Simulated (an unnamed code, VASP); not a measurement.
# Cross-check of Pt2SeS between VASP and the unnamed code, part 3 of 3

One calculation is typed for both programs; each brings its own data sets. How far apart do they land? The cell is generated by rule, not measured, and may not be a known phase. The cell is taken from a series of runs on this material, whose earlier steps may have relaxed, scaled, displaced or heated it; both programs get it as it stands.

VASP 6.6.1 and the unnamed code.

So far: The starting structure; VASP: zone-centre phonons, LDA.

The structure was built from a prototype and need not be the compound's stable phase.

## Step 3: unnamed code: zone-centre phonons, LDA

Level of this step: the unnamed code beside VASP: Kohn-Sham DFT, plane waves, LDA (unnamed code).

The unnamed code runs on its default PAW (the set named soft_2) files.

The same cell, functional (in two slightly different forms) and mesh now go to the unnamed code, which takes its cutoff from its data sets.

input.yaml

```yaml
crystal:
  lattice:
    - [3.5271250522, 0.0, 0.0]
    - [0.0, 3.5271250522, 0.0]
    - [0.0, 0.0, 6.2144618633]
  atoms:
    - { symbol: Pt, position: [0.0, 0.5, 0.0109327236] }
    - { symbol: Pt, position: [0.5, 0.0, 0.4890672764] }
    - { symbol: S, position: [0.0, 0.0, 0.25] }
    - { symbol: Se, position: [0.0, 0.0, 0.75] }
kpoints:
  mp_grid: { grid: [8, 8, 6] }
hamiltonian:
  xc: lda
scf:
  occupations: { method: fixed }
output:
  eigenvalues: true
phonons:
  method: dfpt
  dielectric: true
  rigid_motions: translations
```

Run with:

```
> dft run input.yaml --threads 8 --pin off --max-ram 14336MiB --backend cpu --events-out ev --progress --plain --runs-dir out
```

Numbers of over 12 decimals in the logs are rounded to 6 here.

The program printed:

```text
Engine: dft, aarch64-unknown-linux-gnu
Pseudopotentials: kind: paw
Pseudopotential: Pt, paw, valence charge 18, recommended cutoff 420 eV (normal), Pt.paw
Pseudopotential: S, paw, valence charge 6, recommended cutoff 420 eV (normal), S.paw
Pseudopotential: Se, paw, valence charge 16, recommended cutoff 420 eV (normal), Se.paw
Functional definition: SPW92
  exchange = slater_x
  correlation = pw_c
Crystal: 4 atoms, lattice volume = 77.312 Å³
Basis set: ecut = 420 eV, 1513 PW (Γ), exchange–correlation on 48×48×96 points (8 copies of the dense FFT grid, shifted against one another)
Bands: 35, of which v1, the nominal top of the filled ones, is band 29 counted from 1 (28 counted from 0)
Symmetry: 8 space group operations
k-points: 196 of 384 (irreducible under 1 space group operation, time reversal used)
Non-local potential: Pt, projectors of the file, l = 0: 3, l = 1: 2, l = 2: 2, l = 3: 1
Non-local potential: S, projectors of the file, l = 0: 2, l = 1: 2, l = 2: 2
Non-local potential: Se, projectors of the file, l = 0: 2, l = 1: 2, l = 2: 3, l = 3: 1
PAW form: soft (Blöchl's): semilocal exchange-correlation on the pseudo side does not see the compensation charge
PAW frozen core: Pt, regenerated for the run's functional, and the local potential with it (the file was generated under x = pbe(κ = 0.804, μ = 0.219515), c = pbe(β = 0.066725))
PAW frozen core: S, regenerated for the run's functional, and the local potential with it (the file was generated under x = pbe(κ = 0.804, μ = 0.219515), c = pbe(β = 0.066725))
PAW frozen core: Se, regenerated for the run's functional, and the local potential with it (the file was generated under x = pbe(κ = 0.804, μ = 0.219515), c = pbe(β = 0.066725))
PAW one-centre angular grid: Pt, 590 points (default); XC on 64 Gauss nodes
PAW one-centre angular grid: S, 110 points (default); XC on 64 Gauss nodes
PAW one-centre angular grid: Se, 590 points (default); XC on 64 Gauss nodes
Initial density: superposition of atomic densities (neutral atoms: chi_scale 0, normalization atom), corrected by the library's trained network
Initial wavefunctions: pseudopotential atomic-orbital guess
Functional: x = slater, c = lda
SCF iter   1: F=—  HF=-30744.150961 eV  |F-HF|=—  |Δ(HF+E_count)|=         —  Δρ=7.42e-3  dr2=4.71e-2  ethr=1.77e-3  ⟨swp⟩=5.0  Hψ=23783  notcnv=0  defer=762
preconditioner: auto → Resta (q_TF=auto, 2.601 Å⁻¹)  ε∞=7.6  [insulator: Δε(μ)=0.274 eV  Ē_g=9.333 eV  n_scr=20 (ndim 8)  ℏωp=23.9 eV  f_vac=0.031  ε∞_Penn≈7.6]
SCF iter   2: F=—  HF=-30744.142401 eV  |F-HF|=—  |Δ(HF+E_count)|=   8.56e-3  Δρ=3.49e-3  dr2=7.33e-3  ethr=8.13e-5  ⟨swp⟩=2.1  Hψ=9075  notcnv=0  defer=782
SCF iter   3: F=—  HF=-30744.140800 eV  |F-HF|=—  |Δ(HF+E_count)|=   1.60e-3  Δρ=1.08e-3  dr2=9.19e-4  ethr=1.26e-5  ⟨swp⟩=2.8  Hψ=10643  notcnv=0  defer=783
SCF iter   4: F=—  HF=-30744.140620 eV  |F-HF|=—  |Δ(HF+E_count)|=   1.80e-4  Δρ=3.16e-4  dr2=1.38e-4  ethr=1.59e-6  ⟨swp⟩=2.4  Hψ=10522  notcnv=0  defer=714
SCF iter   5: F=—  HF=-30744.140597 eV  |F-HF|=—  |Δ(HF+E_count)|=   2.30e-5  Δρ=1.21e-4  dr2=1.29e-5  ethr=2.38e-7  ⟨swp⟩=2.0  Hψ=10674  notcnv=0  defer=302
SCF iter   6: F=—  HF=-30744.140595 eV  |F-HF|=—  |Δ(HF+E_count)|=   2.24e-6  Δρ=3.83e-5  dr2=1.43e-6  ethr=2.22e-8  ⟨swp⟩=2.0  Hψ=10674  notcnv=0  defer=302
SCF iter   7: F=—  HF=-30744.140586 eV  |F-HF|=—  |Δ(HF+E_count)|=   8.77e-6  Δρ=1.27e-5  dr2=9.11e-8  ethr=2.46e-9  ⟨swp⟩=2.0  Hψ=10670  notcnv=0  defer=302
SCF iter   8: F=—  HF=-30744.140586 eV  |F-HF|=—  |Δ(HF+E_count)|=   6.22e-9  Δρ=2.37e-6  dr2=5.35e-9  ethr=1.57e-10  ⟨swp⟩=2.3  Hψ=10617  notcnv=0  defer=302
SCF iter   9: F=—  HF=-30744.140586 eV  |F-HF|=—  |Δ(HF+E_count)|=  5.60e-10  Δρ=5.89e-7  dr2=4.46e-10  ethr=9.22e-12  ⟨swp⟩=2.0  Hψ=8039  notcnv=0  defer=302
SCF iter  10: F=-30744.140586 eV  HF=-30744.140586 eV  |F-HF|=7.28e-12  |Δ(HF+E_count)|=    0.00e0  Δρ=1.59e-7  dr2=2.77e-11  ethr=1.00e-12  ⟨swp⟩=11.2  Hψ=38040  notcnv=0
SCF 1 converged in 10 iterations: F = -30744.140586 eV  dr2 = 2.77e-11
  greatest PAW one-centre occupation: 1.000 electrons in one spin orbital (limit 2), on the Se atom at site 3 (counted from 0), in its partial waves of l = 2
NSCF: frozen V_eff on 53 k-points
DFPT response loops at Γ: preconditioner auto → Resta (q_TF=auto, 2.601 Å⁻¹)  ε∞=14.8 (no band partly filled); β = 1.00, the filter's whole step (`scf.mixing.beta` (0.50) is not read by the response loops at its default; to damp them type it under 1.00, their step now; it binds the ground state too); Broyden in place of MSR1
── the response to a field inside a basis, on 16×16×10 k-points: an SCF that follows is theirs, and a resumed run solves both again ──
Bands: 30, of which v1, the nominal top of the filled ones, is band 29 counted from 1 (28 counted from 0)
k-points: 180 of 2560 (time reversal used)
Initial density: handed on by an earlier stage of this run
Initial wavefunctions: pseudopotential atomic-orbital guess (no wavefunctions were taken with the density)
Eigensolver: Dense (180 Hₖ)
SCF iter   1: F=—  HF=-30744.117243 eV  |F-HF|=—  |Δ(HF+E_count)|=         —  Δρ=2.63e-4  dr2=1.36e-5  ethr=1.00e-1
preconditioner: auto → Resta (q_TF=auto, 2.601 Å⁻¹)  ε∞=15.3  [insulator: Δε(μ)=0.343 eV  Ē_g=6.309 eV  n_scr=20 (ndim 8)  ℏωp=23.9 eV  f_vac=0.023  ε∞_Penn≈15.3]
SCF iter   2: F=—  HF=-30744.117242 eV  |F-HF|=—  |Δ(HF+E_count)|=   1.17e-6  Δρ=1.38e-4  dr2=3.78e-6  ethr=2.34e-8
SCF iter   3: F=—  HF=-30744.117242 eV  |F-HF|=—  |Δ(HF+E_count)|=   3.15e-7  Δρ=3.16e-5  dr2=3.53e-7  ethr=6.52e-9
SCF iter   4: F=-30744.117242 eV  HF=-30744.117242 eV  |F-HF|=2.04e-8  |Δ(HF+E_count)|=   1.63e-8  Δρ=7.03e-6  dr2=5.16e-8  ethr=6.09e-10
SCF 1 converged in 4 iterations: F = -30744.117242 eV  dr2 = 5.16e-8
DFPT response loops at Γ: preconditioner auto → Resta (q_TF=auto, 2.601 Å⁻¹)  ε∞=13.2 (no band partly filled); β = 1.00, the filter's whole step (`scf.mixing.beta` (0.50) is not read by the response loops at its default; to damp them type it under 1.00, their step now; it binds the ground state too); Broyden in place of MSR1
WARN: field response: inside a basis, on 16×16×10 points, no mesh in reach settles it: take ε∞, Z* and everything formed from them with what they may err, as stated (eps_inf_uncertainty, zstar_uncertainty_e), and compare with field_mesh: kpoints on a denser kpoints.mp_grid
WARN: field response: ε∞ stands inside a basis, on 16×16×10 points; the force constants stand on the 8×8×6 k-mesh, whose period is 9.38 times the interband length at k = (-0.5000, -0.5000, 0.0000), direct gap 0.272 eV, under 14: take them and everything formed from them as unconverged, and compare with a denser kpoints.mp_grid
SCF converged after 10 iterations
Free energy (F): -30744.140586 eV
Harris-Foulkes:  -30744.140586 eV  (|F-HF|=7.28e-12)
Internal energy: -30744.140586 eV  (E = F + TS)
E sigma→0 (E₀):  -30744.140586 eV
Fermi energy:    12.556466 eV
--- Per-component energies (eV) ---
  E_band       = -925.776472
  E_kinetic    = 1510.050230
  E_local      = -7119.364296  (includes V_loc(G=0)·N_el)
  E_nonlocal   = -144.247840
  E_hartree    = 3004.071484
  E_xc         = -722.144094
  E_vxc        = -793.797641  (∫ρ·V_xc dr)
  E_paw        = -20753.743083  (= ΣΔE_a)
  E_vpaw       = -386.559490  (= ΣTr[D̂ρ^β])
  E_aug_tail   = -0.000275  (compensation charges beyond the density's cutoff)
  E_ewald      = -6522.061011
  E_core_change = 3.298299  (= ΣΔE_core)
  E_smearing   = -0.000000  (= −TS)
  E_closure    = -0.000000  (closes the sum)
  Σ components = -30744.140586   (vs F -30744.140586, Δ=0.00e0)
--- Band table (eV; the first three rows and the last of 196) ---
  k-point 0: bands = [... 25 lower, 10.5099, 10.5166, 10.7778, 11.6238, 16.0258, 16.2791, 16.2791, 17.7187, ... 2 higher]
  k-point 1: bands = [... 25 lower, 10.7620, 11.1259, 11.1259, 11.3381, 15.7924, 15.7924, 16.4893, 17.8699, ... 2 higher]
  k-point 2: bands = [... 25 lower, 10.7225, 10.8819, 11.9566, 11.9566, 14.8544, 14.8544, 17.4262, 18.2024, ... 2 higher]
  k-point 195: bands = [... 25 lower, 11.6100, 11.6100, 12.3648, 12.3648, 13.7912, 14.7959, 15.6165, 15.9005, ... 2 higher]
--- Phonons (Γ-DFPT): 7 representative perturbations + reference, on 196 of 384 k-points (Σ response iterations 22) ---
  k mesh reduced under 1 symmetry operation, with k and −k counted as one. Each operation leaves every solved perturbation unchanged. A smaller set is not considered because the run solves the response to a homogeneous field
  ASR residual: 8.221e-5 → 0.000e0 eV/Å²; symmetrization residual: 8.867e-6 eV/Å²
  ASR residual per site (eV/Å²): 8.22e-5 8.22e-5 3.28e-5 1.26e-5
  Γ frequencies (cm⁻¹): 0.00 0.00 0.00 99.72 99.72 166.64 233.47 233.47 292.33 370.45 370.45 442.69
  ε∞ (high-frequency dielectric tensor):
       13.780449     0.000000     0.000000
        0.000000    13.780449     0.000000
        0.000000     0.000000    21.670596
  ε⁰ (static dielectric tensor: ions relaxed, cell fixed):
       15.992220    -0.000000     0.000000
       -0.000000    15.992220     0.000000
        0.000000     0.000000    21.982903
  ε⁰ − ε∞ (ionic part):
        2.211771    -0.000000     0.000000
       -0.000000     2.211771     0.000000
        0.000000     0.000000     0.312307
  softest optical mode at Γ: 99.72 cm⁻¹; the repairs (sum rule, projections) moved no ω² at Γ by more than (1.09 cm⁻¹)²
  Born effective charges Z* (e; rows j = field, columns β = displacement):
    site 0:
        -2.28276    0.00000    0.00000
         0.00000    0.35455    0.00000
        -0.00000    0.00000   -1.04773
    site 1:
         0.35455    0.00000   -0.00000
         0.00000   -2.28276    0.00000
        -0.00000    0.00000   -1.04773
    site 2:
         0.77180    0.00000    0.00000
         0.00000    0.77180    0.00000
         0.00000    0.00000    1.25464
    site 3:
         1.15641    0.00000    0.00000
         0.00000    1.15641    0.00000
        -0.00000    0.00000    0.84081
  Z* charge neutrality: 3.736e-3 e pre-enforcement
  solved inside a basis spanned on kpoints, on 16×16×10 k-points, which do not settle them: ε∞ is read to err by 3.1e-1, Z* by 3.6e-2 e (field_mesh: kpoints solves on kpoints); Z* is corrected for what the basis lacks
  optical modes at Γ without the LO–TO term, one row a degenerate level:
      ω (cm⁻¹)  modes    IR ((D/Å)²/amu)
         99.72      2             1.4704
        166.64      1             0.0000
        233.47      2             0.1843
[...]
optical modes at Γ + LO–TO along q̂ = [1.0000, 0.0000, 0.0000]:
      ω (cm⁻¹)  modes    IR ((D/Å)²/amu)
[...]
optical modes at Γ + LO–TO along q̂ = [0.0000, 1.0000, 0.0000]:
      ω (cm⁻¹)  modes    IR ((D/Å)²/amu)
[...]
372.16      1             0.6404
        442.69      1             1.1199
  optical modes at Γ + LO–TO along q̂ = [0.0000, 0.0000, 1.0000]:
      ω (cm⁻¹)  modes    IR ((D/Å)²/amu)
         99.72      2             1.4704
        166.64      1             0.0000
        233.47      2             0.1843
        293.35      1             0.4668
        370.45      2             1.2462
        444.30      1             1.1321
```

Run time: 1.9 min. Hardware: 8 threads of Arm Neoverse V1, shared host.

The column dr2 measures how far the density is from self-consistency, as an energy; F and HF (Harris–Foulkes) agree once it is small.

## Step 4: Side by side

Known differences besides the potentials themselves: the two LDA forms differ slightly; fixed occupations in the unnamed code, narrow Gaussian smearing in VASP; VASP's response is taken on the typed mesh, the unnamed code refines its own for the field response alone; the data sets hold 58 valence electrons in the unnamed code (on its default PAW (the set named soft_2) files) and 32 in VASP; the cutoff is 420 eV in the unnamed code and 500 eV in VASP; VASP's log shows a relativistic correction to its local exchange, the unnamed code's none. Total energies have different zeros and are not compared.

The two programs side by side:

| quantity | unnamed code | VASP | difference |
| --- | --- | --- | --- |
| ε∞ xx | 13.78 | 14.69 | -6.21 % |
| ε∞ yy | 13.78 | 14.69 | -6.21 % |
| ε∞ zz | 21.67 | 23.61 | -8.21 % |
| Born charge of Pt1 (mean of the diagonal) (e) | -0.99 | -0.94 | -0.05 |
| Born charge of S3 (mean of the diagonal) (e) | 0.93 | 0.85 | +0.09 |
| Born charge of Se4 (mean of the diagonal) (e) | 1.05 | 1.03 | +0.02 |
| optical mode 1 to 2 (cm⁻¹) | 99.7 | 98.8 | +0.95 % |
| optical mode 3 (cm⁻¹) | 166.6 | 167.6 | -0.57 % |
| optical mode 4 to 5 (cm⁻¹) | 233.5 | 234.3 | -0.35 % |
| optical mode 6 (cm⁻¹) | 292.3 | 294.2 | -0.63 % |
| optical mode 7 to 8 (cm⁻¹) | 370.4 | 371.0 | -0.14 % |
| optical mode 9 (cm⁻¹) | 442.7 | 442.7 | -0.01 % |

Modes are paired by rising frequency, not by their patterns, so a pair may set unlike modes beside each other; they are those without the splitting of longitudinal modes.

## Step 5: Outcome

| Quantity | Value |
| --- | --- |
| difference in ε∞ zz (zone-centre phonons, LDA) | -8.2 % |

In words: The difference in ε∞ zz is -8.2 % (zone-centre phonons, LDA), beyond the 5 % picked in this series as the mark of a large difference. The data sets hold unlike numbers of valence electrons (58 in the unnamed code and 32 in VASP), so part of the differences comes from the potentials. What causes the difference of the zone-centre phonons, LDA pair stays open here. Such differences can come from data sets, numerical settings and the points named under the comparisons, not from the functional's error against experiment.

## Rerun: too coarse a k mesh for the dielectric tensor

The run discussed here is shown in an earlier part, not in this one.

The dielectric tensor of VASP's phonon run of Pt2SeS at LDA comes from a 8×8×6 mesh. It converges far more slowly with the k mesh than the energy does, because the transitions with the least energy weigh most and often lie in a small part of the zone. VASP doesn't warn of that, so only denser meshes can show it.

The rerun has a denser mesh (without the modes, to save time). Changes to INCAR:

```diff
-IBRION = 8
-KPAR = 2
+KPAR = 16
```

KPOINTS:

```
Automatic mesh
0
Gamma
16 16 12
0 0 0
```

KPAR shares the k points among the ranks. The runs side by side:

| run | k mesh | ε∞ xx | ε∞ zz |
| --- | --- | --- | --- |
| first run | 8×8×6 | 14.693 | 23.610 |
| the same again | 8×8×6 | 14.693 | 23.610 |
| test | 12×12×9 | 14.123 | 22.071 |
| rerun | 16×16×12 | 14.000 | 22.255 |

The last two rows agree within 0.184 in ε∞, so these results are converged in this setting to about that. The first run was on 2 MPI ranks of Intel Xeon Platinum 8375C at 2.90GHz (Ice Lake), shared host. The new runs used another build of VASP 6.6.1, on 16 MPI ranks of AMD EPYC (Zen 3) in a virtual machine, shared host.

ε∞ xx goes from 14.693 to 14.000 (-4.7 %) and ε∞ zz goes from 23.610 to 22.255 (-5.7 %). The new values replace the first ones. The other numbers above are still those of the first settings.

Beside the unnamed code, whose run is unchanged and keeps its own mesh (differences are the unnamed code less VASP):

| quantity | unnamed code | VASP, first | VASP, rerun | difference, first | difference, rerun |
| --- | --- | --- | --- | --- | --- |
| ε∞ xx | 13.780 | 14.693 | 14.000 | -0.912 | -0.220 |
| ε∞ zz | 21.671 | 23.610 | 22.255 | -1.939 | -0.584 |
| mean Born charge of the first Pt (e) | -0.992 | -0.937 | -0.982 | -0.055 | -0.010 |
| mean Born charge of the first S (e) | 0.933 | 0.846 | 0.892 | +0.087 | +0.041 |
| mean Born charge of the first Se (e) | 1.051 | 1.029 | 1.072 | +0.023 | -0.020 |

The rerun lies closer to the unnamed code in every row, so VASP's set-up was at least part of the first difference there.

[Lines on the potential files, build, host, timing and source positions are cut from VASP's logs without a mark.]

[Logs are printed without paths, hosts, clocks, repeated set-up lines and the standing remarks that a program may print on its own settings, such as how far it seeks lower states.]

[Hosts, paths, dates, database ids (printed as entryN), source tags and the programs' standing remarks are cut or masked in the printed files.]
